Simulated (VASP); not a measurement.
Si3Ge2:

```
CELL_PARAMETERS angstrom
2.71589 0.00000 0.00000
-1.35795 2.35203 0.00000
0.00000 0.00000 13.44070
ATOMIC_POSITIONS crystal
Si 0.00000 0.00000 0.80576
Si 0.00000 0.00000 0.00000
Si 0.00000 0.00000 0.19424
Ge 0.00000 0.00000 0.39539
Ge 0.00000 0.00000 0.60461
```

```yaml
Program: VASP 6.6.1
Task: relaxation of cell and atoms
Functional: PBE
Potentials_or_basis: VASP PAW PBE potentials, release 64 (Si, Ge_d)
Cutoff: 600 eV
k_mesh: 18 × 18 × 4
Occupations: gaussian, width 0.1 eV
Spin: no spin polarisation
```

At the start: pressure -1.6 GPa; volume 17.17 Å³/atom.

Where does the relaxation end?

Over 18 steps the energy falls by 33.3 meV/atom and the volume is 16.82 Å³/atom (-2.1 %); space group P6/mmm (No. 191, to 0.05 Å).

The path:
```tsv
step	energy change (eV)	largest force (eV/Å)	pressure (GPa)	volume (Å³)
1	0.0000	0.2082	-1.56	85.86
2	-0.1560	0.1937	0.26	83.70
3	-0.1575	0.1974	0.48	83.51
4	-0.1575	0.1981	0.60	83.45
5	-0.1620	0.1303	-0.12	84.16
6	-0.1625	0.0884	-0.53	84.60
7	-0.1654	0.0700	-0.32	84.37
8	-0.1658	0.0656	0.02	84.23
9	-0.1658	0.0667	-0.19	84.26
10	-0.1658	0.0651	-0.03	84.25
11	-0.1664	0.0257	0.05	84.18
12	-0.1664	0.0176	0.00	84.17
13	-0.1664	0.0101	0.07	84.14
14	-0.1664	0.0122	-0.07	84.16
15	-0.1664	0.0067	0.07	84.15
16	-0.1664	0.0109	-0.07	84.16
17	-0.1664	0.0065	0.32	84.02
18	-0.1665	0.0046	-0.03	84.09
```

Final structure:
```cif
data_structure
_symmetry_space_group_name_H-M 'P 1'
_symmetry_Int_Tables_number 1
_cell_length_a 2.7568
_cell_length_b 2.7568
_cell_length_c 12.7762
_cell_angle_alpha 90.000
_cell_angle_beta 90.000
_cell_angle_gamma 120.000
_cell_volume 84.09
loop_
_atom_site_label
_atom_site_type_symbol
_atom_site_fract_x
_atom_site_fract_y
_atom_site_fract_z
_atom_site_occupancy
Si1 Si 0.00000 0.00000 0.80912 1
Si2 Si 0.00000 0.00000 0.00000 1
Si3 Si 0.00000 0.00000 0.19088 1
Ge1 Ge 0.00000 0.00000 0.39292 1
Ge2 Ge 0.00000 0.00000 0.60708 1
```

The PBE cell relaxation behind this (5 atoms in its input) needed 48 min on one MPI rank of Intel Xeon Platinum 8488C (Sapphire Rapids). Launch command: `mpirun -np 1 vasp_std > vasp.out`. The host was shared with other jobs, which can slow a run.

Refining the calculation:

The output of the VASP run above holds a warning:

```
Your highest band is occupied at some k-points! Unless you are
performing a calculation for an insulator or semiconductor, without
unoccupied bands, you have included TOO FEW BANDS!! Please increase
the parameter NBANDS in file INCAR to ensure that the highest band
is unoccupied at all k-points. It is always recommended to include
a few unoccupied bands to accelerate the convergence of
molecular-dynamics runs (even for insulators or semiconductors),
since the presence of unoccupied bands improves wavefunction
prediction and helps to suppress 'band-crossings'.
```

With 24 bands the highest one wasn't always empty. A run without an empty band can't tell whether further states should be occupied, and if they should, its results are off.

The run was repeated with this line in the INCAR, all else as before:

```
NBANDS = 34
```

The warning no longer appears.

|  | first run | second run |
| --- | --- | --- |
| energy per atom, σ → 0 (eV) | -4.7276 | -4.7326 |
| relaxed volume per atom (Å³) | 16.82 | 16.85 |
| relaxed length of the first cell vector (Å) | 2.757 | 2.754 |
| relaxed length of the third cell vector (Å) | 12.776 | 12.827 |

With the change the energy per atom falls by 0.0050 eV. As far as this setting goes, the second run's values are the better ones. But the second run ends far from its input cell, whose plane waves it kept, so it should be relaxed again from there. The other settings and the input cell are as before, and weren't tested.

Both runs used VASP 6.6.1, the later one in a build with local bug fixes that don't change this comparison. The second took 29 min on one core of an Intel Xeon Platinum 8259CL, on a shared host.
